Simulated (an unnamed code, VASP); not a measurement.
# CaI2 in two plane-wave programs

Aim: how closely do two programs agree when they are given the same cell, functional and k mesh? The cell is taken from a series of runs on this material, whose earlier steps may have relaxed, scaled, displaced or heated it; both programs get it as it stands.

Main program and level: unnamed code; plane waves, with VASP 6.6.1 beside it; LDA.

## 1. Set-up

The cell holds 3 atoms: 1 Ca and 2 I. Cell: a = 4.346 Å, b = 4.346 Å, c = 30.400 Å, α = 90.0°, β = 90.0°, γ = 120.0°. Vacuum lies along c.

## 2. VASP: zone-centre phonons, LDA

Second derivatives magnify differences that forces hide, and they need a tight electronic threshold.

Lines of VASP's logs that name or quote its potential files are left out.

Contents of INCAR:

```
SYSTEM = CaI2
PREC = Accurate
ENCUT = 500
EDIFF = 1E-08
NELM = 120
ISMEAR = 0
SIGMA = 0.01
LREAL = .FALSE.
ALGO = Normal
GGA = CA
NBANDS = 18
LORBIT = 11
LWAVE = .FALSE.
LCHARG = .FALSE.
ISIF = 2
LDIPOL = .TRUE.
IDIPOL = 3
DIPOL = 0.5 0.5 0.329
LVHAR = .TRUE.
IBRION = 8
LEPSILON = .TRUE.
LASPH = .TRUE.
GGA_COMPAT = .FALSE.
EFERMI = MIDGAP
NELMDL = -8
KPAR = 2
```

Contents of POSCAR:

```
CaI2
1.0
    4.3461205898      0.0000000000      0.0000000000
   -2.1730602949      3.7638508387      0.0000000000
    0.0000000000      0.0000000000     30.4000000000
Ca I
1 2
Direct
    0.0000000000      0.0000000000      0.3289473684
    0.3333333333      0.6666666667      0.3866146055
    0.6666666667      0.3333333333      0.2712801314
```

Contents of KPOINTS:

```
Automatic mesh
0
Gamma
6 6 1
0 0 0
```

The projector-augmented-wave data sets are Ca_sv and I (LDA family, release 64).

On the command line:

```bash
$ mpirun -np 2 vasp_std
```

Numbers of over 12 decimals in the logs are rounded to 6 here.

Output:

```text
[banner, memory and clock lines left out]
running    2 mpi-ranks, on    1 nodes
 distrk:  each k-point on    1 cores,    2 groups
 distr:  one band on    1 cores,    1 groups

 POSCAR found type information on POSCAR CaI
 POSCAR found :  2 types and       3 ions
 LDA part: xc-table for (Slater(with rela. corr.)+CA(PZ))
 , standard interpolation
 POSCAR, INCAR and KPOINTS ok, starting setup
 FFT: planning ... GRIDC
 FFT: planning ... GRID_SOFT
 FFT: planning ... GRID
 WAVECAR not read
 entering main loop
       N       E                     dE             d eps       ncg     rms          rms(c)
DAV:   1     0.125067023960E+03    0.12507E+03   -0.91745E+03   348   0.883E+02
DAV:   2     0.375800780748E+01   -0.12131E+03   -0.11792E+03   346   0.172E+02
DAV:   3    -0.109209678938E+02   -0.14679E+02   -0.14652E+02   432   0.520E+01
DAV:   4    -0.112134048648E+02   -0.29244E+00   -0.29144E+00   400   0.872E+00
DAV:   5    -0.112271130422E+02   -0.13708E-01   -0.13691E-01   416   0.148E+00
DAV:   6    -0.112273195455E+02   -0.20650E-03   -0.20640E-03   368   0.211E-01
DAV:   7    -0.112273281867E+02   -0.86412E-05   -0.86406E-05   440   0.368E-02
DAV:   8    -0.112273283510E+02   -0.16428E-06   -0.16372E-06   368   0.552E-03    0.514E+00
DAV:   9    -0.110963752074E+02    0.13095E+00   -0.18894E-01   324   0.265E+00    0.285E+00
DAV:  10    -0.110589566506E+02    0.37419E-01   -0.17090E-01   360   0.246E+00    0.698E-01
DAV:  11    -0.110588073990E+02    0.14925E-03   -0.13211E-02   342   0.822E-01    0.315E-01
DAV:  12    -0.110589132597E+02   -0.10586E-03   -0.57649E-04   440   0.139E-01    0.141E-01
DAV:  13    -0.110593869885E+02   -0.47373E-03   -0.75399E-04   350   0.168E-01    0.306E-02
DAV:  14    -0.110595426062E+02   -0.15562E-03   -0.11365E-04   376   0.486E-02    0.439E-02
[...]
DAV:  22    -0.110606680679E+02   -0.30870E-05   -0.41377E-08   304   0.797E-04    0.160E-03
DAV:  23    -0.110606711802E+02   -0.31123E-05   -0.47803E-08   304   0.945E-04    0.293E-04
DAV:  24    -0.110606726720E+02   -0.14917E-05   -0.13773E-08   282   0.360E-04    0.106E-04
DAV:  25    -0.110606735315E+02   -0.85952E-06   -0.28164E-09   274   0.269E-04    0.562E-05
DAV:  26    -0.110606736992E+02   -0.16769E-06    0.49534E-09   320   0.105E-04    0.289E-05
DAV:  27    -0.110606738063E+02   -0.10715E-06    0.49205E-09   254   0.767E-05    0.725E-05
DAV:  28    -0.110606738188E+02   -0.12454E-07    0.54332E-09   240   0.263E-05    0.587E-06
DAV:  29    -0.110606738250E+02   -0.62500E-08    0.54539E-09   224   0.189E-05
   1 F= -.11060674E+02 E0= -.11060674E+02  d E =0.000000E+00
 Linear response reoptimize wavefunctions to high precision
DAV:   1    -0.110606738265E+02   -0.14672E-08    0.54676E-09   256   0.929E-06
DAV:   2    -0.110606738265E+02   -0.24556E-10    0.54430E-09   186   0.430E-06
DAV:   3    -0.110606738265E+02   -0.11823E-10    0.54659E-09   154   0.278E-06
 Linear response G [H, r] |phi>, progress :
  Direction:   1
       N       E                     dE             d eps       ncg     rms
RMM:   1    -0.107518168213E+03   -0.10752E+03    0.63882E+02   486   0.150E+02
RMM:   2    -0.942608712521E+02    0.13257E+02   -0.32299E+01   467   0.315E+01
RMM:   3    -0.952552803718E+02   -0.99441E+00   -0.70154E+00   588   0.107E+01
RMM:   4    -0.954457899327E+02   -0.19051E+00   -0.21105E+00   629   0.428E+00
RMM:   5    -0.954937006456E+02   -0.47911E-01   -0.50302E-01   633   0.189E+00
RMM:   6    -0.955017972888E+02   -0.80966E-02   -0.10691E-01   638   0.879E-01
RMM:   7    -0.955030321485E+02   -0.12349E-02   -0.45903E-02   635   0.408E-01
RMM:   8    -0.955051001217E+02   -0.20680E-02    0.65734E-02   649   0.202E-01
RMM:   9    -0.955048709374E+02    0.22918E-03    0.37575E-04   657   0.973E-02
RMM:  10    -0.955050208147E+02   -0.14988E-03    0.11416E-02   662   0.516E-02
RMM:  11    -0.955049961871E+02    0.24628E-04    0.46243E-04   638   0.258E-02
RMM:  12    -0.955050161751E+02   -0.19988E-04    0.28393E-03   607   0.141E-02
RMM:  13    -0.955050114069E+02    0.47682E-05    0.78144E-06   589   0.697E-03
RMM:  14    -0.955050158582E+02   -0.44513E-05    0.77860E-04   576   0.389E-03
RMM:  15    -0.955050139853E+02    0.18729E-05   -0.46342E-05   543   0.213E-03
RMM:  16    -0.955050163476E+02   -0.23623E-05   -0.54048E-05   523   0.122E-03
[...]
RMM:   3    -0.396898669360E+00   -0.94264E-03   -0.18220E-02   948   0.637E-01    0.144E-01
RMM:   4    -0.397235187056E+00   -0.33652E-03   -0.33862E-03  1055   0.260E-01    0.482E-02
RMM:   5    -0.397214951665E+00    0.20235E-04   -0.60296E-04  1077   0.998E-02    0.147E-02
RMM:   6    -0.397155690314E+00    0.59261E-04   -0.13160E-04  1131   0.449E-02    0.320E-03
RMM:   7    -0.397131990308E+00    0.23700E-04   -0.46363E-05  1130   0.225E-02    0.205E-03
RMM:   8    -0.397114263578E+00    0.17727E-04   -0.21030E-05  1150   0.132E-02    0.649E-04
RMM:   9    -0.397120520013E+00   -0.62564E-05   -0.14299E-05  1144   0.861E-03    0.106E-03
RMM:  10    -0.397120396865E+00    0.12315E-06   -0.69034E-06  1191   0.580E-03    0.104E-03
RMM:  11    -0.397118009312E+00    0.23876E-05   -0.53579E-06  1103   0.443E-03    0.671E-04
RMM:  12    -0.397119640285E+00   -0.16310E-05   -0.40906E-06  1147   0.346E-03    0.919E-04
RMM:  13    -0.397119257074E+00    0.38321E-06   -0.26242E-06  1094   0.281E-03    0.840E-04
[...]
RMM:   1    -0.489832226430E+00   -0.48983E+00    0.13195E+00   293   0.114E+01
RMM:   2    -0.439341371506E+00    0.50491E-01   -0.95613E-02   404   0.198E+00    0.269E-01
RMM:   3    -0.435446262433E+00    0.38951E-02   -0.23122E-02   481   0.674E-01    0.146E-01
RMM:   4    -0.435936086981E+00   -0.48982E-03   -0.95738E-03   542   0.330E-01    0.100E-01
RMM:   5    -0.435713785533E+00    0.22230E-03   -0.75584E-04   543   0.116E-01    0.341E-02
RMM:   6    -0.435700752316E+00    0.13033E-04   -0.19622E-04   564   0.526E-02    0.165E-02
RMM:   7    -0.435820166740E+00   -0.11941E-03   -0.65041E-05   570   0.256E-02    0.734E-03
RMM:   8    -0.435870041648E+00   -0.49875E-04   -0.15633E-05   599   0.125E-02    0.218E-03
RMM:   9    -0.435893894850E+00   -0.23853E-04   -0.52116E-06   586   0.690E-03    0.143E-03
RMM:  10    -0.435935545193E+00   -0.41650E-04   -0.58950E-06   528   0.616E-03    0.900E-04
RMM:  11    -0.435958871570E+00   -0.23326E-04   -0.99110E-06   561   0.390E-03    0.790E-04
RMM:  12    -0.435961710929E+00   -0.28394E-05   -0.89913E-06   568   0.287E-03    0.337E-04
RMM:  13    -0.435960683839E+00    0.10271E-05   -0.15076E-06   593   0.181E-03    0.350E-04
RMM:  14    -0.435959082788E+00    0.16011E-05   -0.10122E-07   575   0.133E-03    0.107E-04
[...]
RMM:  23    -0.435953145069E+00    0.15337E-07   -0.22364E-07   590   0.147E-04    0.308E-06
RMM:  24    -0.435953134361E+00    0.10709E-07    0.15580E-07   583   0.118E-04    0.219E-06
RMM:  25    -0.435953172910E+00   -0.38550E-07   -0.92187E-07   544   0.969E-05    0.200E-06
RMM:  26    -0.435953179025E+00   -0.61147E-08   -0.11967E-07   553   0.800E-05    0.111E-06
RMM:  27    -0.435953228575E+00   -0.49550E-07   -0.12409E-07   566   0.665E-05    0.209E-06
RMM:  28    -0.435953235954E+00   -0.73784E-08    0.34519E-07   447   0.546E-05    0.921E-07
RMM:  29    -0.435953252109E+00   -0.16155E-07   -0.12803E-07   450   0.457E-05    0.725E-07
RMM:  30    -0.435953253498E+00   -0.13895E-08    0.12315E-08   404   0.383E-05    0.688E-07
 first order change of Fermi-energy   0.71632E-01
 force on displaced ion       1 direction 3 :   0.000  -0.000  -8.980
 Born effective charge ion    1 direction 3 :   0.000   0.000   2.114
 Linear response progress:
  Degree of freedom:   3/  4
       N       E                     dE             d eps       ncg     rms          rms(c)
RMM:   1    -0.850107994054E-01   -0.85011E-01    0.87881E-03  1761   0.109E+00
RMM:   2    -0.808106397394E-01    0.42002E-02   -0.86805E-03  1456   0.425E-01    0.531E-02
RMM:   3    -0.809977919861E-01   -0.18715E-03   -0.70404E-04  1556   0.113E-01    0.298E-02
RMM:   4    -0.810741202210E-01   -0.76328E-04   -0.88591E-05  1682   0.358E-02    0.269E-02
RMM:   5    -0.812264575789E-01   -0.15234E-03   -0.28670E-05  1453   0.243E-02    0.113E-02
RMM:   6    -0.812215833941E-01    0.48742E-05   -0.64572E-06  1719   0.857E-03    0.759E-03
RMM:   7    -0.812130695186E-01    0.85139E-05   -0.45230E-06  1771   0.348E-03    0.160E-03
RMM:   8    -0.812124008794E-01    0.66864E-06   -0.37377E-06  1817   0.152E-03    0.218E-03
RMM:   9    -0.812132532657E-01   -0.85239E-06   -0.38839E-06  1887   0.641E-04    0.278E-04
RMM:  10    -0.812138931953E-01   -0.63993E-06    0.27964E-06  1800   0.307E-04    0.931E-04
RMM:  11    -0.812134211105E-01    0.47208E-06    0.79269E-07  1846   0.144E-04    0.349E-04
RMM:  12    -0.812132988634E-01    0.12225E-06   -0.15385E-07  1890   0.665E-05    0.478E-05
RMM:  13    -0.812132313871E-01    0.67476E-07   -0.12999E-07  1863   0.301E-05    0.723E-05
RMM:  14    -0.812132643033E-01   -0.32916E-07   -0.69452E-08  1871   0.145E-05    0.265E-05
RMM:  15    -0.812132759547E-01   -0.11651E-07    0.11338E-08  1879   0.742E-06    0.522E-06
RMM:  16    -0.812132819166E-01   -0.59619E-08    0.64050E-10  1718   0.408E-06    0.310E-06
 first order change of Fermi-energy   0.90206E-01
 force on displaced ion       2 direction 1 :  -2.118   0.000   0.000
 Born effective charge ion    2 direction 1 :  -1.222  -0.000   0.000
 Linear response progress:
  Degree of freedom:   4/  4
       N       E                     dE             d eps       ncg     rms          rms(c)
RMM:   1    -0.144993066963E+00   -0.14499E+00   -0.16072E-01   647   0.140E+00
RMM:   2    -0.108599146758E+00    0.36394E-01   -0.17586E-02   514   0.612E-01    0.180E-01
RMM:   3    -0.107909790356E+00    0.68936E-03   -0.27834E-03   485   0.229E-01    0.359E-02
RMM:   4    -0.107869765297E+00    0.40025E-04   -0.46568E-04   553   0.854E-02    0.336E-02
RMM:   5    -0.107930685688E+00   -0.60920E-04   -0.35056E-05   575   0.269E-02    0.302E-02
RMM:   6    -0.108133981717E+00   -0.20330E-03   -0.32728E-05   507   0.280E-02    0.121E-02
RMM:   7    -0.108182624005E+00   -0.48642E-04   -0.76933E-06   572   0.119E-02    0.106E-02
RMM:   8    -0.108215689520E+00   -0.33066E-04   -0.64344E-07   579   0.508E-03    0.316E-03
RMM:   9    -0.108279651991E+00   -0.63962E-04   -0.79044E-06   537   0.442E-03    0.419E-03
RMM:  10    -0.108304563544E+00   -0.24912E-04   -0.10927E-05   564   0.251E-03    0.209E-03
RMM:  11    -0.108327618425E+00   -0.23055E-04   -0.10843E-06   543   0.214E-03    0.911E-04
RMM:  12    -0.108335311323E+00   -0.76929E-05    0.13032E-06   528   0.152E-03    0.947E-04
RMM:  13    -0.108337171670E+00   -0.18603E-05   -0.50312E-06   557   0.947E-04    0.670E-04
RMM:  14    -0.108336991450E+00    0.18022E-06   -0.42279E-07   571   0.622E-04    0.533E-04
[...]
RMM:  20    -0.108334268931E+00    0.12765E-06    0.13011E-07   589   0.302E-05    0.791E-06
RMM:  21    -0.108334239915E+00    0.29016E-07   -0.83408E-08   563   0.171E-05    0.693E-06
RMM:  22    -0.108334250669E+00   -0.10754E-07    0.47904E-08   597   0.969E-06    0.332E-06
RMM:  23    -0.108334289967E+00   -0.39298E-07    0.21039E-08   556   0.560E-06    0.851E-07
RMM:  24    -0.108334343470E+00   -0.53503E-07    0.31907E-08   550   0.438E-06    0.180E-06
RMM:  25    -0.108334399976E+00   -0.56506E-07    0.17093E-08   502   0.338E-06    0.419E-07
RMM:  26    -0.108334412719E+00   -0.12743E-07   -0.82532E-09   457   0.254E-06    0.507E-07
RMM:  27    -0.108334421221E+00   -0.85016E-08   -0.95836E-09   397   0.239E-06    0.597E-07
 first order change of Fermi-energy  -0.45411E-01
 force on displaced ion       2 direction 3 :   0.000  -0.000  -3.090
 Born effective charge ion    2 direction 3 :   0.000   0.000   0.986
 Born effective charges drift removed
 Linear response finished
```

## A fault in the set-up: the dipole correction in a response run

The input of VASP's phonon run in step 2 combines linear response (IBRION = 8) with the dipole correction (LDIPOL). VASP doesn't warn of that, but in this version the combination can spoil the modes that move atoms along the normal. The modes show it: a free slab can be moved in any direction at no cost, so three of them must be zero, yet only two lie within 10 cm⁻¹ of zero.

The rerun leaves the dipole correction out. Changes to INCAR:

```diff
-LDIPOL = .TRUE.
-IDIPOL = 3
-DIPOL = 0.5 0.5 0.329
-LVHAR = .TRUE.
```

The runs of the test:

| run | LDIPOL |
| --- | --- |
| first run | on |
| rerun | off |
| finite displacements | on |

The modes in cm⁻¹, with imaginary ones negative and each column sorted, so that a row need not be the same vibration throughout:

| no. | first run | rerun | finite displacements |
| --- | --- | --- | --- |
| 1 | -24.0 | -0.1 | 0.0 |
| 2 | -0.1 | -0.1 | 0.0 |
| 3 | -0.1 | 0.0 | 0.0 |
| 4 | 72.2 | 72.2 | 72.0 |
| 5 | 72.2 | 72.2 | 72.0 |
| 6 | 92.3 | 92.3 | 92.3 |
| 7 | 168.2 | 168.2 | 168.3 |
| 8 | 168.2 | 168.2 | 168.3 |
| 9 | 257.3 | 234.5 | 235.5 |

Finite displacements (IBRION = 6) are an independent check, and do work with the dipole correction. Row by row, the rerun and that check differ by at most 1.0 cm⁻¹. The first run was on 2 MPI ranks of AMD EPYC 9R45 (Zen 5), shared host. The new runs used another build of VASP 6.6.1, on 4 MPI ranks of AMD EPYC (Zen 5) in a virtual machine, shared host.

Row by row, the first run and the rerun differ most at no. 1 (-24.0 against -0.1 cm⁻¹) and no. 9 (257.3 against 234.5 cm⁻¹). These values supersede the first ones. Other numbers and conclusions above still rest on the first settings, and may be off too.

(Continued in part 2 of 3.)

[Lines on the potential files, build, host, timing and source positions are cut from VASP's logs without a mark.]

[Logs are printed without paths, hosts, clocks, repeated set-up lines and the standing remarks that a program may print on its own settings, such as how far it seeks lower states.]

[Hosts, paths, dates, database ids (printed as entryN), source tags and the programs' standing remarks are cut or masked in the printed files.]

[VASP runs that did not converge can be left out without a line of their own.]
